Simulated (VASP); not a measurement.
# Al2O3 (R-3c) in VASP: a series of runs

One crystal, Al2O3, is run at these levels: PBEsol, LDA; tasks: relaxation of cell and atoms.

Everything below comes from runs of VASP 6.6.1. Logs are shortened: lines on timing, memory, paths and dates and some standing lists are left out, and cuts for length are marked.

### 1 Starting point

Symmetry: R-3c, No. 167, trigonal system. Conventional cell: a = 4.805 Å, b = 4.805 Å, c = 13.116 Å, α = 90.00°, β = 90.00°, γ = 120.00°. Around Al (site symmetry 3) lie 6 O at 1.87 to 1.99 Å. Around O (site symmetry 2) lie 4 Al at 1.87 to 1.99 Å.

The cell is a database's computed one.

### 2 Relaxation of cell and atoms, PBEsol

Contents of INCAR:

```
  PREC = Accurate
  ENCUT = 600
  EDIFF = 1E-7
  ISMEAR = 0
  SIGMA = 0.02
  LREAL = False
  LASPH = True
  NELM = 100
  ALGO = Normal
  ISIF = 3
  LWAVE = False
  LCHARG = False
  GGA = PS
  IBRION = 2
  NSW = 60
  EDIFFG = -0.01
  KPAR = 4
```

Contents of KPOINTS:

```
Automatic mesh
0
Gamma
  6 6 6
```

Contents of POSCAR:

```
Al2O3
1.0
    2.4025136100      1.3870918800      4.3720844200
   -2.4025136100      1.3870918800      4.3720844200
    0.0000000000     -2.7741837600      4.3720844200
Al O
4 6
Direct
    0.6479040000      0.6479040000      0.6479040000
    0.8520960000      0.8520960000      0.8520960000
    0.1479040000      0.1479040000      0.1479040000
    0.3520960000      0.3520960000      0.3520960000
    0.4438545000      0.0561455000      0.7500000000
    0.9438545000      0.2500000000      0.5561455000
    0.0561455000      0.7500000000      0.4438545000
    0.7500000000      0.4438545000      0.0561455000
    0.2500000000      0.5561455000      0.9438545000
    0.5561455000      0.9438545000      0.2500000000
```

Potentials or basis: VASP PAW PBE potentials, release 64 (Al, O).

Started as:

```
cat potpaw_PBE.64/Al/POTCAR potpaw_PBE.64/O/POTCAR > POTCAR
mpirun -np 4 vasp_std > vasp.out
```

OUTCAR:

```text
PREC = Accurate
   ENCUT = 600
   EDIFF = 1E-7
   ISMEAR = 0
   LREAL = False
   LASPH = True
   NELM = 100
   ISIF = 3
   GGA = PS
   IBRION = 2
   NSW = 60
   EDIFFG = -0.01

 ion  position               nearest neighbor table
   1  0.648  0.648  0.648-   6 1.87  10 1.87   9 1.87   5 1.99   8 1.99   7 1.99   2 2.68   4 2.82
                             4 2.82   4 2.82   2 3.25   2 3.25   2 3.25
   2  0.852  0.852  0.852-   9 1.87  10 1.87   6 1.87   5 1.99   7 1.99   8 1.99   1 2.68   3 2.82
                             3 2.82   3 2.82   1 3.25   1 3.25   1 3.25
   3  0.148  0.148  0.148-   8 1.87   5 1.87   7 1.87  10 1.99   6 1.99   9 1.99   4 2.68   2 2.82
                             2 2.82   2 2.82   4 3.25   4 3.25   4 3.25
   4  0.352  0.352  0.352-   7 1.87   5 1.87   8 1.87  10 1.99   9 1.99   6 1.99   3 2.68   1 2.82
                             1 2.82   1 2.82   3 3.25   3 3.25   3 3.25
   5  0.444  0.056  0.750-   3 1.87   4 1.87   1 1.99   2 1.99
   6  0.944  0.250  0.556-   1 1.87   2 1.87   3 1.99   4 1.99
   7  0.056  0.750  0.444-   4 1.87   3 1.87   2 1.99   1 1.99
   8  0.750  0.444  0.056-   3 1.87   4 1.87   1 1.99   2 1.99
   9  0.250  0.556  0.944-   2 1.87   1 1.87   4 1.99   3 1.99
  10  0.556  0.944  0.250-   1 1.87   2 1.87   3 1.99   4 1.99

  LATTYP: Found a trigonal (rhomboedric) cell.
 ALAT       =     5.1779549733
 COS(alpha) =     0.5694286091

  Lattice vectors:

 A1 = (   2.4025136100,   1.3870918800,   4.3720844200)
 A2 = (  -2.4025136100,   1.3870918800,   4.3720844200)
 A3 = (   0.0000000000,  -2.7741837600,   4.3720844200)

Analysis of symmetry for initial positions (statically):
=====================================================================
 Subroutine PRICEL returns:
 Original cell was already a primitive cell.

 Routine SETGRP: Setting up the symmetry group for a
 trigonal (rhombohedral) supercell.

 Subroutine GETGRP returns: Found 12 space group operations
 (whereof  6 operations were pure point group operations)
 out of a pool of 12 trial point group operations.

The static configuration has the point symmetry S_6 .
 The point group associated with its full space group is D_3d.

Analysis of symmetry for dynamics (positions and initial velocities):
=====================================================================
 Subroutine PRICEL returns:
 Original cell was already a primitive cell.

 Routine SETGRP: Setting up the symmetry group for a
 trigonal (rhombohedral) supercell.

 Subroutine GETGRP returns: Found 12 space group operations
[... 132 lines left out ...]
   NUPDOWN=      -1.0000    fix difference up-down
   EMIN   =  10.00;   EMAX   =-10.00  energy-range for DOS
   EFERMI =   0.00;   METHOD = LEGACY
   ISMEAR =     0;   SIGMA  =   0.02  broadening in eV -4-tet -1-fermi 0-gaus
   EFERMI_NEDOS =   21; number of points for ismear=-14 and -15
   IALGO  =     38    algorithm
   IMIX   =      4    mixing-type and parameters
     AMIX     =   0.40;   BMIX     =  1.00
     AMIX_MAG =   1.60;   BMIX_MAG =  1.00
  volume/ion in A,a.u.               =       8.74        58.99
  Fermi-wavevector in a.u.,A,eV,Ry     =   1.340556  2.533283 24.450898  1.797090
  Thomas-Fermi vector in A             =   2.468859
   LORBIT       =      0    0 simple, 1 ext, 2 COOP (PROOUT), +10 PAW based schemes
   GGA     = PS    functional components
   LHFCALC =     F    Hartree Fock is set to
   AEXX    =    0.0000 exact exchange contribution
   IVDW    =     0    specifies the selected vdW correction
   LEPSILON=     F    determine dielectric tensor
   LRPA    =     F    only Hartree local field effects (RPA)
 conjugate gradient relaxation of ions
 non-spin polarized calculation
 Gauss-broadening in eV      SIGMA  =   0.02
  energy-cutoff  :      600.00
  volume of cell :       87.42
 maximum number of plane-waves:      2964
 NGX is ok and might be reduce to    42
   NGX = 21   NGY = 21   NGZ = 21

--------------------------------------- Ionic step        1  -------------------------------------------

 number of electron      47.9999999 magnetization

 Free energy of the ion-electron system (eV)
  ---------------------------------------------------
  ext. energy  EPLUGINS =         0.00000000
  ---------------------------------------------------
  free energy    TOTEN  =       -78.65741399 eV

  energy without entropy =      -78.65741399  energy(sigma->0) =      -78.65741399

------------------------ aborting loop because EDIFF is reached ----------------------------------------

  FORCE on cell =-STRESS in cart. coord.  units (eV):
  Direction    XX          YY          ZZ          XY          YZ          ZX
  --------------------------------------------------------------------------------------
  -------------------------------------------------------------------------------------
  Total       -2.7532501     -2.7532501     -2.8529154      0.0000000     -0.0000000      0.0000000
  in kB      -50.4597828    -50.4597828    -52.2863837      0.0000000     -0.0000000      0.0000000
  external PRESSURE =     -51.0686498 kB  Pullay stress =       0.0000000 kB
[... 163 lines left out ...]
--------------------------------------- Ionic step        5  -------------------------------------------

 number of electron      48.0000000 magnetization

 Free energy of the ion-electron system (eV)
  ---------------------------------------------------
  ext. energy  EPLUGINS =         0.00000000
  ---------------------------------------------------
  free energy    TOTEN  =       -78.68846254 eV

  energy without entropy =      -78.68846254  energy(sigma->0) =      -78.68846254

 E-fermi :   6.1417     XC(G=0): -11.9129

 val. band max:        5.9648029859   @ k =   0.0000   0.0000   0.0000
 cond. band min:      12.0238584233   @ k =   0.0000   0.0000   0.0000
 fundamental gap:      6.0590554373
 Fermi energy:         6.1416590843

 k-point     1 :       0.0000    0.0000    0.0000
  band No.  band energies     occupation
      1     -13.1974      2.00000
      2     -10.8361      2.00000
      3     -10.5554      2.00000
      4     -10.5554      2.00000
      5     -10.2306      2.00000
      6     -10.2306      2.00000
[... 781 lines left out ...]
     29      16.3132      0.00000
     30      16.9674      0.00000

 [... further k-points ...]

------------------------ aborting loop because EDIFF is reached ----------------------------------------

  FORCE on cell =-STRESS in cart. coord.  units (eV):
  Direction    XX          YY          ZZ          XY          YZ          ZX
  --------------------------------------------------------------------------------------
  -------------------------------------------------------------------------------------
  Total        0.0529630      0.0529630      0.0553911      0.0000000     -0.0000000      0.0000000
  in kB        0.9925476      0.9925476      1.0380511      0.0000000     -0.0000000      0.0000000
  external PRESSURE =       1.0077154 kB  Pullay stress =       0.0000000 kB
[... 25 lines left out ...]
  FREE ENERGIE OF THE ION-ELECTRON SYSTEM (eV)
  ---------------------------------------------------
  free  energy   TOTEN  =       -78.6884625351 eV

  energy  without entropy=      -78.6884625351  energy(sigma->0) =      -78.68846254

 reached required accuracy - stopping structural energy minimisation
```

OSZICAR:

```text
N       E                     dE             d eps       ncg     rms          rms(c)
DAV:   1     0.280057987109E+03    0.28006E+03   -0.27787E+04  1920   0.170E+03
DAV:   2    -0.701917951595E+02   -0.35025E+03   -0.33892E+03  2530   0.334E+02
DAV:   3    -0.856687683870E+02   -0.15477E+02   -0.15425E+02  2292   0.768E+01
DAV:   4    -0.858165952356E+02   -0.14783E+00   -0.14764E+00  2286   0.842E+00
[... 40 lines left out ...]
DAV:   1    -0.786886098742E+02   -0.25791E-03   -0.13581E-02  2046   0.825E-01    0.842E-02
DAV:   2    -0.786885141822E+02    0.95692E-04   -0.16291E-04  2298   0.889E-02    0.478E-02
DAV:   3    -0.786884620717E+02    0.52111E-04   -0.70516E-05  2286   0.627E-02    0.287E-03
DAV:   4    -0.786884625285E+02   -0.45680E-06   -0.65227E-06  2226   0.166E-02    0.214E-03
DAV:   5    -0.786884625351E+02   -0.65511E-08   -0.68733E-08  1464   0.203E-03
   5 F= -.78688463E+02 E0= -.78688463E+02  d E =-.110495E-03
```

Run time: 2.4 min. Hardware: 4 MPI ranks of AMD EPYC 7R13 (Zen 3), shared host; peak memory 0.28 GiB.

What came out:

```
Free energy                            : -78.6885 eV
Relaxed volume                         : 8.55 Å³/atom
Relaxed cell                           : a = 5.137 Å, b = 5.137 Å, c = 5.137 Å, α = 55.35°, β = 55.35°, γ = 55.35°
Space group after relaxing (to 0.05 Å) : R-3c (No. 167)
Energy gained by relaxing              : 3.1 meV/atom
Ionic steps                            : 5
Pressure after relaxing                : 0.1 GPa
Largest force after relaxing           : 0.007 eV/Å
Band gap on the k mesh                 : 6.06 eV, direct
```

Forces on the atoms (eV/Å):
```
Al   0.000  0.000 -0.007
Al   0.000  0.000  0.007
Al   0.000  0.000 -0.007
Al   0.000  0.000  0.007
O    0.000  0.000  0.000
O    0.000  0.000  0.000
O    0.000  0.000  0.000
O    0.000  0.000  0.000
O    0.000  0.000  0.000
O    0.000  0.000  0.000
```

The path:
```csv
step,energy change (eV),largest force (eV/Å),pressure (GPa),volume (Å³)
1,0.0000,0.0561,-5.11,87.42
2,-0.0075,0.0502,4.78,83.94
3,-0.0309,0.0095,-0.01,85.54
4,-0.0309,0.0094,0.10,85.50
5,-0.0310,0.0068,0.10,85.49
```

Final structure:
```
CELL_PARAMETERS angstrom
2.38591 1.37750 4.33545
-2.38591 1.37750 4.33545
0.00000 -2.75501 4.33545
ATOMIC_POSITIONS crystal
Al 0.64796 0.64796 0.64796
Al 0.85204 0.85204 0.85204
Al 0.14796 0.14796 0.14796
Al 0.35204 0.35204 0.35204
O 0.44418 0.05582 0.75000
O 0.94418 0.25000 0.55582
O 0.05582 0.75000 0.44418
O 0.75000 0.44418 0.05582
O 0.25000 0.55582 0.94418
O 0.55582 0.94418 0.25000
```

Caveat: the PAW data sets were made with another functional, which shifts forces and pressure a little.

[end of part 1 of 3]
